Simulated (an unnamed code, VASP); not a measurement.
# Cross-check of AlClO between VASP and the unnamed code, part 2 of 2

Aim: how closely do two programs agree when they are given the same cell, functional and k mesh? Of the first pair: The structure shown is the start of the unnamed-code relaxation below; VASP solves that cell, so the two are compared at the walk's first step.

VASP 6.6.1 and the unnamed code.

So far: Set-up; the unnamed code: relaxation, PBE; VASP: single point, PBE, start cell, pair 1.

## 3. VASP: single point, PBE, start cell, pair 1 (continued)

Level of this step: PBE; plane waves and PAW (Cl, Al, O) (VASP).

Numbers of over 12 decimals in the logs are rounded to 6 here.

From OUTCAR (step 3):

```text
ion  position               nearest neighbor table
   1  0.000  0.500  0.357-   2 2.22   2 2.22
   2  0.000  0.000  0.300-   3 1.82   3 1.82   1 2.22   1 2.22
   3  0.500  0.000  0.296-   2 1.82   2 1.82

  LATTYP: Found a simple orthorhombic cell.
 ALAT       =     3.1911000000
 B/A-ratio  =     1.1363636364
 C/A-ratio  =     8.4875159036

 Subroutine GETGRP returns: Found  4 space group operations
 (whereof  4 operations were pure point group operations)

The static configuration has the point symmetry C_2v.

 Found     16 irreducible k-points:

   k-points           NKPTS =     16   k-points in BZ     NKDIM =     16   number of bands    NBANDS=     14

   dimension x,y,z NGX =    28 NGY =   24 NGZ =  210
   dimension x,y,z NGXF=    56 NGYF=   48 NGZF=  420

   ENCUT  =  520.0 eV  38.22 Ry    6.18 a.u.   6.74  5.93 50.36*2*pi/ulx,y,z

   NELECT =      16.0000    total number of electrons

 k-points in reciprocal lattice and weights: Automatic mesh
   0.00000000  0.00000000  0.00000000       0.024
   0.16666667  0.00000000  0.00000000       0.048
   0.33333333  0.00000000  0.00000000       0.048
   0.50000000  0.00000000  0.00000000       0.024
   0.00000000  0.14285714  0.00000000       0.048
   0.16666667  0.14285714  0.00000000       0.095
   0.33333333  0.14285714  0.00000000       0.095
   0.50000000  0.14285714  0.00000000       0.048
   0.00000000  0.28571429  0.00000000       0.048
[...]
0.33333333  0.42857143  0.00000000       0.095
   0.50000000  0.42857143  0.00000000       0.048

 dipolmoment           0.000000      0.000000      0.115981 electrons x Angstroem

 average (electrostatic) potential at core
       1 -99.1256       2 -84.1034       3 -77.9794

 E-fermi :  -3.5230

 k-point     1 :       0.0000    0.0000    0.0000
  band No.  band energies     occupation
    ...
      4      -8.4731      2.00000
      5      -6.6575      2.00000
      6      -6.4266      2.00000
      7      -5.5012      2.00000
      8      -4.5661      2.00000
      9      -2.4799      0.00000
     10       0.2499      0.00000
     11       0.7879      0.00000
     12       1.6467      0.00000
     13       1.9127      0.00000
    ...

 k-point     2 :       0.1667    0.0000    0.0000
  band No.  band energies     occupation
    ...
      4      -7.8194      2.00000
      5      -6.5658      2.00000
      6      -6.4149      2.00000
      7      -5.6834      2.00000
      8      -4.6358      2.00000
      9      -2.2321      0.00000
     10       0.5702      0.00000
     11       1.1068      0.00000
     12       1.9426      0.00000
     13       2.1594      0.00000
    ...

 k-point     3 :       0.3333    0.0000    0.0000
  band No.  band energies     occupation
    ...
      4      -7.6157      2.00000
      5      -6.8412      2.00000
      6      -6.3498      2.00000
      7      -5.2645      2.00000
      8      -4.8111      2.00000
      9      -1.9149      0.00000
     10       1.4538      0.00000
     11       2.0309      0.00000
     12       2.6490      0.00000
     13       2.8694      0.00000
    ...

  Total       -7.8972919      4.9610463      1.3081864      0.0000000      0.0000000      0.0000000
  in kB      -40.3710091     25.3609020      6.6874577      0.0000000      0.0000000      0.0000000
  external PRESSURE =      -2.7742165 kB  Pullay stress =       0.0000000 kB

  energy-cutoff  :      520.00
  volume of cell :      313.41
      direct lattice vectors                 reciprocal lattice vectors
     3.626250000  0.000000000  0.000000000     0.275766977  0.000000000  0.000000000
     0.000000000  3.191100000  0.000000000     0.000000000  0.313371565  0.000000000
     0.000000000  0.000000000 27.084512000     0.000000000  0.000000000  0.036921470

 POSITION                                       TOTAL-FORCE (eV/Angst)
 -----------------------------------------------------------------------------------
      0.00000      1.59555      9.67028         0.000000      0.000000      0.709911
      0.00000      0.00000      8.13159         0.000000      0.000000      1.660217
      1.81313      0.00000      8.02802         0.000000      0.000000     -2.370127
 -----------------------------------------------------------------------------------
    total drift:                                0.000000      0.000000     -0.000020

  FREE ENERGIE OF THE ION-ELECTRON SYSTEM (eV)
  ---------------------------------------------------
  free  energy   TOTEN  =       -15.1789411427 eV

  energy  without entropy=      -15.1789411426  energy(sigma->0) =      -15.17894114

 vacuum level on the upper side and lower side of the slab         2.251         0.437

 total charge
# of ion       s       p       d       tot
------------------------------------------
    1        1.605   3.593   0.000   5.197
    2        0.333   0.360   0.000   0.693
    3        1.554   3.473   0.000   5.027
--------------------------------------------------
tot          3.492   7.426   0.000  10.918

[... 3 further parts left out ...]
```

## 4. Comparison

Known differences besides the potentials themselves: the unnamed code cuts the interaction across the vacuum, VASP repeats the sheet with a dipole correction (LDIPOL); the cutoff is 420 eV in the unnamed code and 520 eV in VASP. Total energies have different zeros and are not compared.

Forces (eV/Å; atoms numbered as in POSCAR):

| atom | unnamed code x, y, z | VASP x, y, z |
| --- | --- | --- |
| Cl1 | 0.000, 0.000, 0.733 | 0.000, 0.000, 0.710 |
| Al2 | 0.000, 0.000, 1.630 | 0.000, 0.000, 1.660 |
| O3 | 0.000, 0.000, -2.363 | 0.000, 0.000, -2.370 |

The forces differ by 13 meV/Å r.m.s., which is 1.3 % of the r.m.s. force of 0.993 eV/Å (both taken over all components). Where the cell holds vacuum, a pressure given here is an average over it and none of the material.

## 5. The unnamed code: relaxation, PBE

This run makes the geometry at which the two programs are then compared.

The structure compared here is the end of the unnamed-code relaxation.

This is the run of step 2 again, met here at its other cell.

## 6. VASP: single point, PBE, relaxed cell, pair 2

The same cell, functional, mesh and smearing now go to VASP, with its own data sets.

File INCAR:

```
SYSTEM = AlClO
PREC = Accurate
ENCUT = 520
EDIFF = 1E-06
NELM = 120
ISMEAR = -1
SIGMA = 0.05
LREAL = .FALSE.
ALGO = Normal
GGA = PE
NBANDS = 14
LORBIT = 11
LWAVE = .FALSE.
LCHARG = .FALSE.
ISIF = 2
LDIPOL = .TRUE.
IDIPOL = 3
DIPOL = 0.5 0.5 0.318
LVHAR = .TRUE.
LASPH = .TRUE.
GGA_COMPAT = .FALSE.
EFERMI = MIDGAP
NELMDL = -8
KPAR = 2
```

File POSCAR:

```
AlClO
1.0
    3.1639148553      0.0000000000      0.0000000000
    0.0000000000      3.5557837402      0.0000000000
    0.0000000000      0.0000000000     27.0845121041
Cl Al O
1 1 1
Direct
    0.0000000000      0.5000000000      0.3625036914
    0.0000000000      0.0000000000      0.3075724541
    0.5000000000      0.0000000000      0.2836012754
```

File KPOINTS:

```
Automatic mesh
0
Gamma
6 7 1
0 0 0
```

PAW data sets: Cl, Al and O (PBE family, release 64).

The run is started by

```bash
$ mpirun -np 2 vasp_std
```

Log:

```text
[... set-up lines as in an earlier step ...]
 entering main loop
       N       E                     dE             d eps       ncg     rms          rms(c)
DAV:   1     0.152212252856E+03    0.15221E+03   -0.50057E+03   464   0.782E+02
DAV:   2     0.365145816929E+01   -0.14856E+03   -0.13550E+03   860   0.162E+02
DAV:   3    -0.190414239579E+02   -0.22693E+02   -0.22563E+02   586   0.900E+01
DAV:   4    -0.195895105913E+02   -0.54809E+00   -0.54766E+00   574   0.165E+01
[...]
DAV:  24    -0.166598639309E+02   -0.41068E-05   -0.10835E-07   422   0.151E-03    0.559E-04
DAV:  25    -0.166598658890E+02   -0.19581E-05   -0.44734E-08   434   0.117E-03    0.158E-04
DAV:  26    -0.166598667513E+02   -0.86226E-06   -0.24906E-08   404   0.715E-04
   1 F= -.16659867E+02 E0= -.16659867E+02  d E =-.938078E-20
```

Parts of OUTCAR (step 6):

```text
  Total        0.0615656     -0.0491924     -0.0496657      0.0000000      0.0000000      0.0000000
  in kB        0.3237187     -0.2586590     -0.2611477      0.0000000      0.0000000      0.0000000
  external PRESSURE =      -0.0653627 kB  Pullay stress =       0.0000000 kB

 POSITION                                       TOTAL-FORCE (eV/Angst)
 -----------------------------------------------------------------------------------
      0.00000      1.77789      9.81824         0.000000      0.000000     -0.010763
      0.00000      0.00000      8.33045         0.000000      0.000000      0.010685
      1.58196      0.00000      7.68120         0.000000      0.000000      0.000078
 -----------------------------------------------------------------------------------
    total drift:                                0.000000      0.000000     -0.000425

  FREE ENERGIE OF THE ION-ELECTRON SYSTEM (eV)
  ---------------------------------------------------
  free  energy   TOTEN  =       -16.6598667513 eV

  energy  without entropy=      -16.6598667513  energy(sigma->0) =      -16.65986675

[... 1 part as in an earlier step ...]

[... 2 further parts left out ...]
[key lines of the parts left out:]
E-fermi :  -3.7055
```

## 7. Differences

Compared:

| quantity | unnamed code | VASP | difference |
| --- | --- | --- | --- |
| gap on the k mesh (eV) | 4.360 | 4.386 | -0.025 |

The largest component of a force difference here is 11 meV/Å. A gap on the mesh is an upper bound, since the band edges may lie between its points. Where the cell holds vacuum, a pressure given here is an average over it and none of the material.

## 8. Results

```yaml
r_m_s_force_difference_single_point_pbe_start_cell_pair_1: 1.3 % of the r.m.s. force
difference_in_gap_on_the_k_mesh_single_point_pbe_relaxed_cell_pair_2: -0.025 eV
```

The r.m.s. force difference is 1.3 % of the r.m.s. force (single point, PBE, start cell, pair 1), within the 3 % picked in this series as the mark of a large difference. 1 further pair of this series is not shown here. Such differences can come from data sets, numerical settings and the points named under the comparisons, not from the functional's error against experiment.

[Lines on the potential files, build, host, timing and source positions are cut from VASP's logs without a mark.]

[Logs are printed without paths, hosts, clocks, repeated set-up lines and the standing remarks that a program may print on its own settings, such as how far it seeks lower states.]

[Hosts, paths, dates, database ids (printed as entryN), source tags and the programs' standing remarks are cut or masked in the printed files.]

[VASP runs that did not converge can be left out without a line of their own.]
